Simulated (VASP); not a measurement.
# C (R-3m): band edges, masses and strain

The runs below take C at its given cell and follow the band edges through several levels. The start is a cell from a database of measured crystal structures.

Program: VASP 6.6.1. Level of theory: PBEsol; plane waves and PAW (C), in the first sound run; inputs show where later runs differ. Results are calculated unless marked as measured.

The database entry behind the starting cell is an old determination (1942), so it need not match the best structure at ambient conditions.

## Step 1: The structure

It takes space group R-3m (No. 166, trigonal). Conventional cell: a = 2.456 Å, b = 2.456 Å, c = 10.041 Å, α = 90.00°, β = 90.00°, γ = 120.00°. Nearest to C lie 3 C at 1.42 Å.

As a file:

```xyz
2
Lattice="1.2280 0.7090 3.3470 -1.2280 0.7090 3.3470 0.0000 -1.4180 3.3470" Properties=species:S:1:pos:R:3 pbc="T T T"
C     0.0000    0.0000    8.3943
C     0.0000    0.0000    1.6467
```

## Step 2: Relaxation of the atoms

The cell is kept as given; the atoms are relaxed first, so that no residual force shifts the band edges.

INCAR

```
SYSTEM = C
PREC = Accurate
ENCUT = 520
EDIFF = 1E-06
NELM = 100
ISMEAR = 0
SIGMA = 0.02
LREAL = .FALSE.
ALGO = Normal
GGA = PS
NBANDS = 10
LORBIT = 11
LWAVE = .FALSE.
LCHARG = .FALSE.
KPAR = 4
IBRION = 2
NSW = 40
ISIF = 2
EDIFFG = -0.005
```

POSCAR

```
C
1.0
    1.2280288660      0.7090027960      3.3470110000
   -1.2280288660      0.7090027960      3.3470110000
    0.0000000000     -1.4180055920      3.3470110000
C
2
Direct
    0.8360000000      0.8360000000      0.8360000000
    0.1640000000      0.1640000000      0.1640000000
```

KPOINTS

```
Automatic mesh
0
Gamma
14 14 14
0 0 0
```

Potentials, in the order of the species: C (PBE family, release 64).

Run with:

```console
mpirun -np 4 vasp_std
```

The log of the run:

```text
[banner, memory and clock lines left out]
running    4 mpi-ranks, on    1 nodes
 distrk:  each k-point on    1 cores,    4 groups
 distr:  one band on    1 cores,    1 groups

 POSCAR found type information on POSCAR C
 POSCAR found :  1 types and       2 ions
|                                                                             |
|               ----> ADVICE to this user running VASP <----                  |
|                                                                             |
|     You enforced a specific xc type in the INCAR file but a different       |
|     [... a line on the potential file left out ...]
|     I HOPE YOU KNOW WHAT YOU ARE DOING!                                     |
|                                                                             |

 LDA part: xc-table for (Slater+PW92), standard interpolation
 POSCAR, INCAR and KPOINTS ok, starting setup
 FFT: planning ... GRIDC
 FFT: planning ... GRID_SOFT
 FFT: planning ... GRID
 WAVECAR not read
 entering main loop
       N       E                     dE             d eps       ncg     rms          rms(c)
DAV:   1     0.554221753511E+01    0.55422E+01   -0.46502E+03  5908   0.730E+02
DAV:   2    -0.198819331852E+02   -0.25424E+02   -0.24094E+02  7898   0.135E+02
DAV:   3    -0.204559084904E+02   -0.57398E+00   -0.57287E+00  7142   0.179E+01
[... 5 lines left out ...]
DAV:   9    -0.192586813776E+02    0.18041E-03   -0.48135E-04  6804   0.148E-01    0.576E-02
DAV:  10    -0.192587305670E+02   -0.49189E-04   -0.10726E-04  6382   0.742E-02    0.256E-02
DAV:  11    -0.192587299469E+02    0.62008E-06   -0.51016E-06  7056   0.137E-02
   1 F= -.19258730E+02 E0= -.19258730E+02  d E =-.192587E+02
 curvature:   0.00 expect dE= 0.000E+00 dE for cont linesearch  0.000E+00
 trial: gam= 0.00000 g(F)=  0.733E-01 g(S)=  0.000E+00 ort = 0.000E+00 (trialstep = 0.100E+01)
 search vector abs. value=  0.733E-01
 bond charge predicted
       N       E                     dE             d eps       ncg     rms          rms(c)
DAV:   1    -0.192725106381E+02   -0.13780E-01   -0.62064E+00  6124   0.203E+01    0.413E-01
DAV:   2    -0.192737408592E+02   -0.12302E-02   -0.21906E-02  6740   0.114E+00    0.257E-01
DAV:   3    -0.192735213215E+02    0.21954E-03   -0.11981E-03  7238   0.221E-01    0.251E-02
DAV:   4    -0.192735166006E+02    0.47209E-05   -0.50723E-05  6910   0.571E-02    0.153E-02
DAV:   5    -0.192735177888E+02   -0.11883E-05   -0.26992E-06  6830   0.129E-02    0.299E-03
DAV:   6    -0.192735178179E+02   -0.29040E-07   -0.12965E-07  3566   0.310E-03
   2 F= -.19273518E+02 E0= -.19273518E+02  d E =-.147879E-01
 trial-energy change:   -0.014788  1 .order   -0.014743   -0.073338    0.043853
 step:   0.6258(harm=  0.6258)  dis= 0.02632  next Energy=   -19.281677 (dE=-0.229E-01)
 bond charge predicted
       N       E                     dE             d eps       ncg     rms          rms(c)
DAV:   1    -0.192816081726E+02   -0.80904E-02   -0.87351E-01  6068   0.763E+00    0.156E-01
DAV:   2    -0.192817395359E+02   -0.13136E-03   -0.26851E-03  6778   0.409E-01    0.960E-02
DAV:   3    -0.192817101128E+02    0.29423E-04   -0.17124E-04  7444   0.837E-02    0.940E-03
DAV:   4    -0.192817086987E+02    0.14141E-05   -0.89997E-06  6844   0.232E-02    0.623E-03
DAV:   5    -0.192817089895E+02   -0.29082E-06   -0.17421E-07  4102   0.432E-03
   3 F= -.19281709E+02 E0= -.19281709E+02  d E =-.229790E-01
 curvature:  -0.31 expect dE=-0.164E-07 dE for cont linesearch -0.164E-07
 trial: gam=-0.00084 g(F)=  0.523E-07 g(S)=  0.000E+00 ort = 0.619E-04 (trialstep = 0.925E+00)
 search vector abs. value=  0.100E-09
 reached required accuracy - stopping structural energy minimisation
```

Elapsed: 38 s, on 4 MPI ranks of AMD EPYC 7R43, shared host; peak memory 0.56 GiB; 2.5 min of CPU time.

The logs omit lines about the potential files and the build; timing stands in the text.

From OUTCAR (step 2):

```text
ion  position               nearest neighbor table
   1  0.836  0.836  0.836-   2 1.42   2 1.42   2 1.42
   2  0.164  0.164  0.164-   1 1.42   1 1.42   1 1.42

  LATTYP: Found a trigonal (rhomboedric) cell.
 ALAT       =     3.6349996554
 COS(alpha) =     0.7717354876

 Subroutine GETGRP returns: Found 12 space group operations
 (whereof 12 operations were pure point group operations)

The static configuration has the point symmetry D_3d.

 Found    288 irreducible k-points:

   k-points           NKPTS =    288   k-points in BZ     NKDIM =    288   number of bands    NBANDS=     10

   dimension x,y,z NGX =    28 NGY =   28 NGZ =   28
   dimension x,y,z NGXF=    56 NGYF=   56 NGZF=   56

   ENCUT  =  520.0 eV  38.22 Ry    6.18 a.u.   6.76  6.76  6.76*2*pi/ulx,y,z

   NELECT =       8.0000    total number of electrons

 k-points in reciprocal lattice and weights: Automatic mesh
   0.00000000  0.00000000  0.00000000       0.000
   0.07142857  0.00000000 -0.00000000       0.002
   0.14285714  0.00000000  0.00000000       0.002
   0.21428571  0.00000000  0.00000000       0.002
   0.28571429  0.00000000 -0.00000000       0.002
   0.35714286  0.00000000 -0.00000000       0.002
   0.42857143  0.00000000  0.00000000       0.002
   0.50000000  0.00000000 -0.00000000       0.001
   0.07142857  0.07142857 -0.00000000       0.002
[...]
-0.42857143  0.50000000  0.42857143       0.002
   0.50000000  0.50000000  0.50000000       0.000

 average (electrostatic) potential at core
       1 -50.7533       2 -50.7533
[... 9 lines left out ...]
      5       8.7111      0.00000
      6      13.1171      0.00000
      7      13.1171      0.00000
      8      16.1798      0.00000
      9      17.7017      0.00000
    ...

 k-point     2 :       0.0714    0.0000   -0.0000
  band No.  band energies     occupation
      1     -14.8953      2.00000
      2      -1.8211      2.00000
      3       1.2528      2.00000
      4       1.4825      2.00000
      5       8.8878      0.00000
      6      13.1816      0.00000
      7      13.6401      0.00000
      8      15.7441      0.00000
      9      17.9145      0.00000
    ...

 k-point     3 :       0.1429    0.0000    0.0000
  band No.  band energies     occupation
      1     -14.5233      2.00000
      2      -1.4455      2.00000
      3      -0.0242      2.00000
      4       0.8461      2.00000
      5       9.4165      0.00000
      6      13.2148      0.00000
      7      14.5661      0.00000
      8      15.0632      0.00000
      9      18.5884      0.00000
    ...

  Total        0.2744360      0.2744360      0.1538008      0.0000000     -0.0000000     -0.0000000
  in kB       25.1470302     25.1470301     14.0930246      0.0000000     -0.0000000     -0.0000000
  external PRESSURE =      21.4623616 kB  Pullay stress =       0.0000000 kB

  energy-cutoff  :      520.00
  volume of cell :       17.48
      direct lattice vectors                 reciprocal lattice vectors
     1.228028866  0.709002796  3.347011000     0.407156553  0.235071946  0.099591347
    -1.228028866  0.709002796  3.347011000    -0.407156553  0.235071946  0.099591347
     0.000000000 -1.418005592  3.347011000     0.000000000 -0.470143891  0.099591347

 POSITION                                       TOTAL-FORCE (eV/Angst)
 -----------------------------------------------------------------------------------
      0.00000      0.00000      8.36798         0.000000      0.000000     -0.000736
      0.00000      0.00000      1.67305         0.000000      0.000000      0.000736
 -----------------------------------------------------------------------------------
    total drift:                               -0.000000      0.000000      0.000000

  FREE ENERGIE OF THE ION-ELECTRON SYSTEM (eV)
  ---------------------------------------------------
  free  energy   TOTEN  =       -19.2817089895 eV

  energy  without entropy=      -19.2817089895  energy(sigma->0) =      -19.28170899

 reached required accuracy - stopping structural energy minimisation

 total charge
# of ion       s       p       d       tot
------------------------------------------
    1        0.862   1.793   0.000   2.655
    2        0.862   1.793   0.000   2.655
--------------------------------------------------
tot          1.723   3.587   0.000   5.310

[... 3 further parts left out ...]
```

CONTCAR:

```
C
   1.00000000000000
     1.2280288660000001    0.7090027960000000    3.3470110000000002
    -1.2280288660000001    0.7090027960000000    3.3470110000000002
     0.0000000000000000   -1.4180055920000001    3.3470110000000002
  C
     2
Direct
     0.8333786709841720    0.8333786709841720    0.8333786709841720
     0.1666213290158280    0.1666213290158280    0.1666213290158280
```

The gap is read at the computed k points alone, so it is an upper bound if they miss the band edges. The PAW data sets were made with PBE, which is usual practice but a small mismatch for other functionals. The run keeps the 12 symmetry operations of its start, so it cannot find a distortion of lower symmetry.

Step by step:

```
step  energy less that of the first step (eV)  largest force (eV/Å)
   1                                   0.0000                0.8718
   2                                  -0.0148                0.5213
   3                                  -0.0230                0.0007
```

The atoms that moved most (Å):

```
atom     dx     dy      dz  length
  C1  0.000  0.000  -0.026   0.026
  C2  0.000  0.000   0.026   0.026
```

The relaxed structure:

```cif
data_structure
_symmetry_space_group_name_H-M 'P 1'
_symmetry_Int_Tables_number 1
_cell_length_a 3.6350
_cell_length_b 3.6350
_cell_length_c 3.6350
_cell_angle_alpha 39.490
_cell_angle_beta 39.490
_cell_angle_gamma 39.490
_cell_volume 17.48
loop_
_atom_site_label
_atom_site_type_symbol
_atom_site_fract_x
_atom_site_fract_y
_atom_site_fract_z
_atom_site_occupancy
C1 C 0.83338 0.83338 0.83338 1
C2 C 0.16662 0.16662 0.16662 1
```

Numbers from this step:

| Item | Value |
| --- | --- |
| SCF cycles | 22 |
| electrons | 8 |
| bands | 10 |
| irreducible k-points | 288 |
| symmetry operations | 12 |
| free energy (TOTEN) | -19.28 eV |
| Fermi energy | 4.622 eV |
| pressure | 2.146 GPa |
| metallic | no |
| valence top at k | -0.1429, 0.5, 0.1429 |
| conduction bottom at k | -0.1429, 0.5, 0.1429 |
| least direct gap at k | -0.1429, 0.5, 0.1429 |
| gap on the k-mesh | 0.6609 eV |
| least direct gap on the k-mesh | 0.6609 eV |

The relaxation ends 11 meV an atom lower, with a largest force of 7.4e-4 eV/Å.

## Step 3: Bands on a dense mesh

A dense even mesh and a path are solved together, since either alone can miss a band edge.

Edit INCAR of step 2 so:

```diff
@@ -10,3 +10,3 @@
 GGA = PS
-NBANDS = 10
+NBANDS = 16
 LORBIT = 11
@@ -15,5 +15,2 @@
 KPAR = 4
-IBRION = 2
-NSW = 40
 ISIF = 2
-EDIFFG = -0.005
```

POSCAR

```
C
1.0
    1.2280288660      0.7090027960      3.3470110000
   -1.2280288660      0.7090027960      3.3470110000
    0.0000000000     -1.4180055920      3.3470110000
C
2
Direct
    0.8333786710      0.8333786710      0.8333786710
    0.1666213290      0.1666213290      0.1666213290
```

KPOINTS

```
Automatic mesh
0
Gamma
18 18 18
0 0 0
```

KPOINTS_OPT

```
Line mode
24
Line-mode
Reciprocal
  0.00000000   0.00000000   0.00000000 GAMMA
  0.50000000   0.00000000   0.00000000 L

  0.50000000   0.00000000   0.00000000 L
  0.50000000   0.19658176  -0.19658176 B1

  0.80341824   0.50000000   0.19658176 B
  0.50000000   0.50000000   0.50000000 Z

  0.50000000   0.50000000   0.50000000 Z
  0.00000000   0.00000000   0.00000000 GAMMA

  0.00000000   0.00000000   0.00000000 GAMMA
  0.34829088   0.00000000  -0.34829088 X

  0.65170912   0.34829088   0.00000000 Q
  0.50000000   0.50000000   0.00000000 F

  0.50000000   0.50000000   0.00000000 F
  0.65170912   0.65170912   0.19658176 P1

  0.65170912   0.65170912   0.19658176 P1
  0.50000000   0.50000000   0.50000000 Z

  0.50000000   0.00000000   0.00000000 L
  0.80341824   0.34829088   0.34829088 P
```

Run with:

```console
mpirun -np 4 vasp_std
```

The log of the run:

```text
[banner, memory and clock lines left out]
running    4 mpi-ranks, on    1 nodes
 distrk:  each k-point on    1 cores,    4 groups
 distr:  one band on    1 cores,    1 groups

 POSCAR found type information on POSCAR C
 POSCAR found :  1 types and       2 ions
 [... a notice as in an earlier step ...]

 LDA part: xc-table for (Slater+PW92), standard interpolation
 POSCAR, INCAR and KPOINTS ok, starting setup
 FFT: planning ... GRIDC
 FFT: planning ... GRID_SOFT
 FFT: planning ... GRID
 WAVECAR not read
 entering main loop
       N       E                     dE             d eps       ncg     rms          rms(c)
DAV:   1     0.578406972747E+01    0.57841E+01   -0.41903E+03 18904   0.457E+02
DAV:   2    -0.199974234631E+02   -0.25781E+02   -0.24755E+02 25208   0.111E+02
DAV:   3    -0.204859044566E+02   -0.48848E+00   -0.48813E+00 20712   0.119E+01
[... 5 lines left out ...]
DAV:   9    -0.192814790379E+02    0.55402E-03   -0.10283E-03 22568   0.149E-01    0.439E-02
DAV:  10    -0.192815267176E+02   -0.47680E-04   -0.76413E-05 23000   0.477E-02    0.173E-02
DAV:  11    -0.192815274032E+02   -0.68551E-06   -0.19613E-06 23592   0.605E-03
   1 F= -.19281527E+02 E0= -.19281527E+02  d E =-.189223E-12
 Start KPOINTS_OPT (optional k-point list driver)
k-point batch [1-216\216]
       N       E                     dE             ncg
DAV:   1     0.194212828716E+04   -0.69401E+05     7000
DAV:   2    -0.353988633478E+04   -0.54820E+04     9496
DAV:   3    -0.364286446865E+04   -0.10298E+03     7696
DAV:   4    -0.364303661493E+04   -0.17215E+00     8760
DAV:   5    -0.364303698820E+04   -0.37327E-03     7760
DAV:   6    -0.364303698917E+04   -0.97540E-06     7496
```

Run time: 71 s. Hardware: 4 MPI ranks; peak memory 1.1 GiB; 4.6 min of CPU time.

From OUTCAR (step 3):

```text
The static configuration has the point symmetry D_3d.

 Found    580 irreducible k-points:

   k-points           NKPTS =    580   k-points in BZ     NKDIM =    580   number of bands    NBANDS=     16

   NELECT =       8.0000    total number of electrons

 E-fermi :   4.4238

 k-point     1 :       0.0000    0.0000    0.0000
  band No.  band energies     occupation
      1     -15.0203      2.00000
      2      -1.9472      2.00000
      3       1.7389      2.00000
      4       1.7389      2.00000
      5       8.7098      0.00000
      6      13.1164      0.00000
      7      13.1164      0.00000
      8      16.1794      0.00000
      9      17.7013      0.00000
    ...

 k-point     2 :       0.0556    0.0000    0.0000
  band No.  band energies     occupation
      1     -14.9449      2.00000
      2      -1.8710      2.00000
      3       1.4401      2.00000
      4       1.5802      2.00000
      5       8.8166      0.00000
      6      13.1601      0.00000
      7      13.4365      0.00000
      8      15.9128      0.00000
      9      17.8284      0.00000
    ...

  Total        0.2760941      0.2760941      0.1469751      0.0000000      0.0000000      0.0000000
  in kB       25.2989710     25.2989710     13.4675724      0.0000000      0.0000000      0.0000000
  external PRESSURE =      21.3551714 kB  Pullay stress =       0.0000000 kB

 POSITION                                       TOTAL-FORCE (eV/Angst)
 -----------------------------------------------------------------------------------
      0.00000      0.00000      8.36798         0.000000      0.000000      0.004186
      0.00000      0.00000      1.67305         0.000000      0.000000     -0.004186
 -----------------------------------------------------------------------------------
    total drift:                                0.000000      0.000000     -0.000000

  FREE ENERGIE OF THE ION-ELECTRON SYSTEM (eV)
  ---------------------------------------------------
  free  energy   TOTEN  =       -19.2815274032 eV

  energy  without entropy=      -19.2815274032  energy(sigma->0) =      -19.28152740

[... 6 parts as in an earlier step ...]

[... 7 further parts left out ...]
```

Numbers from this step:

```yaml
scf_cycles: 11
bands: 16
irreducible_k_points: 580
fermi_energy: 4.424 eV
pressure: 2.136 GPa
least_gap_on_mesh_and_path: 0.05470 eV
least_direct_gap_on_mesh_and_path: 0.05470 eV
valence_top_at_k: 0.5, 0.1538, -0.1538
conduction_bottom_at_k: 0.5, 0.1538, -0.1538
least_direct_gap_at_k: 0.5, 0.1538, -0.1538
```

The electronic bands at the labelled points (eV, zero at the valence-band top; v1 is the highest filled band, c1 the lowest empty one):

```
          point      v3      v2     v1    c1     c2
              Γ   -6.64   -2.95  -2.95  4.02   8.43
0.52 of the way   -7.67   -5.09  -4.99  6.30   7.01
              L  -13.33   -6.37  -2.02  1.99   7.70
0.52 of the way  -12.71   -8.90  -1.11  1.31  10.71
             B1  -11.93  -10.34  -1.45  1.24  10.48
      jump to B  -11.93  -10.34  -1.45  1.24  10.48
0.48 of the way   -7.42   -6.51  -6.16  7.06   9.81
              Z   -8.67   -2.97  -2.97  8.37   8.37
0.52 of the way   -7.69   -2.96  -2.96  6.50   8.40
              Γ   -6.64   -2.95  -2.95  4.02   8.43
0.52 of the way   -8.21   -6.87  -4.03  5.50   6.91
              X  -12.36  -10.55  -0.76  0.61  10.50
      jump to Q  -12.36  -10.55  -0.76  0.61  10.50
0.48 of the way  -12.87   -8.13  -2.21  1.23   9.56
              F  -13.24   -6.42  -2.76  1.25   7.28
0.48 of the way  -13.06   -6.41  -2.90  1.50   7.31
             P1  -12.66   -6.36  -3.24  2.16   7.41
0.52 of the way   -7.30   -6.55  -4.68  8.11   8.48
              Z   -8.67   -2.97  -2.97  8.37   8.37
      jump to L  -13.33   -6.37  -2.02  1.99   7.70
0.48 of the way  -13.15   -6.37  -2.50  2.17   7.60
              P  -12.66   -6.36  -3.24  2.16   7.41
```

The electronic bands as a text plot (rows in eV, shown from -8.0 to 6.1 only; labels by their first letter):

```
    5.8 |                 +              ++
    5.2 |   + +                    +    +
    4.6 |  +                        +  +               +
    4.0 |++    +         +           ++    +
    3.4 |
    2.8 |       +       +                   +         +
    2.2 |        +                                   +       ++++
    1.7 |         ++   +                            +
    1.1 |           +                        +  ++++
    0.5 |            ++                        +
   -0.1 |                                     +
   -0.7 |            **                      * *
   -1.3 |           *
   -1.9 |        ***   *                        *            *
   -2.4 |       *                           *    **           **
   -3.0 |*              *      ********    *       ***      *   *
   -3.6 | *    *              *       **                   *
   -4.2 |  ** *          *   *         *  *           *   **
   -4.8 |  * *              **          *                *
   -5.4 |    *                          **             ** *
   -6.0 |  ** **          ***          **             ***
   -6.5 |**     ***        *        ***  *         ***       ****
   -7.1 |                 *        *      *       *      *
   -7.7 |    *     *       ***    *        *              *
         Γ       L    B|B       Z    Γ        X|Q  F P      Z|L P
```

At 2.1 GPa the cell is away from the equilibrium volume of this level: left free, it would expand.

## Rerun: a gap that belongs to the k points

The gap of the band run in step 3 is read on an 18×18×18 mesh and some extra points. That only samples the bands. Where the band edges lie between the points the gap comes out too wide, and bands that touch or cross can seem to have a gap. VASP doesn't warn of that.

Below, "first run" is the band run in step 3. The reruns are single points on the cell at which that run ended, with a narrow smearing, on meshes that are multiples of six and so hold the zone's halves and thirds. KPOINTS_OPT then adds 5×5×5 grids round the band edges found so far. The grids follow the edges, and get three times finer whenever they enclose them. Changes from the first run's INCAR to the rerun's:

```diff
-SIGMA = 0.02
+SIGMA = 0.01
```

The rerun's KPOINTS:

```
Automatic mesh
0
Gamma
24 24 24
0 0 0
```

The runs side by side ("none" means an overlap, or a gap under 0.02 eV):

| run | k mesh | extra k points | gap (eV) | wall time |
| --- | --- | --- | --- | --- |
| first run | 18×18×18 | 216 | 0.055 | 71 s on 4 ranks |
| the same again | 18×18×18 | 216 | 0.055 | 33 s on 4 ranks |
| test | 24×24×24 | 0 | 0.589 | 1.8 min on 4 ranks |
| test | 24×24×24 | 125 | 0.055 | 2.4 min on 4 ranks |
| test | 24×24×24 | 125 | 0.055 | 2 min on 4 ranks |
| test | 24×24×24 | 125 | 0.022 | 45 s on 4 ranks |
| rerun | 24×24×24 | 125 | none | 65 s on 4 ranks |

The first run was on 4 MPI ranks of AMD EPYC 7R43 (Zen 3), shared host. The later ones used another build of VASP 6.6.1, on AMD EPYC (Zen 3, Zen 4 and Zen 5) in virtual machines on shared hosts, so their times compare only roughly.

The gap of 0.055 eV came from the sampling. With PBEsol, this cell of C has none above 0.02 eV: its bands overlap, touch or nearly touch, so at this level it is a metal or semimetal for practical purposes. Where the text above gives it a gap or calls it not metallic, that holds for the sampled points alone. Effective masses, band edges and slopes of the gap taken at those points don't describe real band edges. Any other gap in this study is an upper bound in the same way, and wasn't redone in this section.

(Part 1 of 7 ends here.)

[Lines on the potential files, build, host, timing and source positions are cut from VASP's logs without a mark.]

[Logs are printed without paths, hosts, clocks, repeated set-up lines and the standing remarks that a program may print on its own settings, such as how far it seeks lower states.]

[Hosts, paths, dates, database ids (printed as entryN), source tags and the programs' standing remarks are cut or masked in the printed files.]

[In band tables of VASP the shares of atoms and orbitals are scaled to a sum of 1 inside the atoms' spheres.]

[Gaps and slopes under strain along one axis are those of the sampled path and mesh points; where strain splits equal valleys, another of them can be the edge.]
